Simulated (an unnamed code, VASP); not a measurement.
**Two plane-wave programs on Al2P3**

```
Al P
1.0
     3.75503    0.00000    0.00000
     0.00000    3.75503    0.00000
     0.00000    0.00000    6.34106
Al P
2 3
Cartesian
  0.0000 0.0000 4.9010
  0.0000 0.0000 1.4400
  1.8775 1.8775 4.7878
  1.8775 1.8775 1.5532
  1.8775 1.8775 3.1705
```

Alike in both runs: task relaxation of cell and atoms; functional PBE; k mesh 4 × 4 × 4; occupations gaussian, width 0.1 eV; no spin polarisation.

|  | VASP | unnamed code |
| --- | --- | --- |
| version | VASP 6.6.1 | unnamed code |
| potentials or method | VASP PAW PBE potentials, release 64 (Al, P), cutoff 600 eV | scalar-relativistic, plane waves, PAW |
| valence electrons in the cell | 21 | 21 |

```csv
,VASP,unnamed code,unnamed code less VASP
"gap on the k mesh at the Fermi level, each at its own relaxed structure (eV)",none,none,-
relaxed volume (Å³/atom),16.56,16.58,+0.017
relaxed cell length with the largest relative difference (Å),7.423,7.426,+0.0031
```

A gap of «none» marks a metal or a gap that the smearing closes.

The k mesh is coarse, so the values compare programs but aren't converged. Noted on VASP's run: too few bands were computed for a metal, which may touch its energy and stress.

How long it took:

- unnamed code: 13 s of wall time on 1 thread of an AMD EPYC 9R45 (Zen 5), started by `dft run input.yaml --threads 1 --pin off --max-ram 2560MiB --backend cpu --events-out ev --progress --plain --runs-dir out`.

Each time is that of a single run on a shared host, so it is rough. The unnamed code's time covers its whole relaxation, of 16 steps. The unnamed code was a development build.

Refining the calculation:

The output of the VASP run above holds a warning:

```
Your highest band is occupied at some k-points! Unless you are
performing a calculation for an insulator or semiconductor, without
unoccupied bands, you have included TOO FEW BANDS!! Please increase
the parameter NBANDS in file INCAR to ensure that the highest band
is unoccupied at all k-points. It is always recommended to include
a few unoccupied bands to accelerate the convergence of
molecular-dynamics runs (even for insulators or semiconductors),
since the presence of unoccupied bands improves wavefunction
prediction and helps to suppress 'band-crossings'.
```

With 14 bands the highest one wasn't always empty. A run without an empty band can't tell whether further states should be occupied, and if they should, its results are off.

The run was repeated with this line in the INCAR, and nothing else changed:

```
NBANDS = 20
```

The warning no longer appears.

|  | first run | second run |
| --- | --- | --- |
| relaxed volume per atom (Å³) | 16.56 | 16.56 |
| relaxed length of the third cell vector (Å) | 7.423 | 7.423 |

Here the values hardly move, which could only be known by checking.

Both runs used VASP 6.6.1, the later one in a build with local bug fixes.
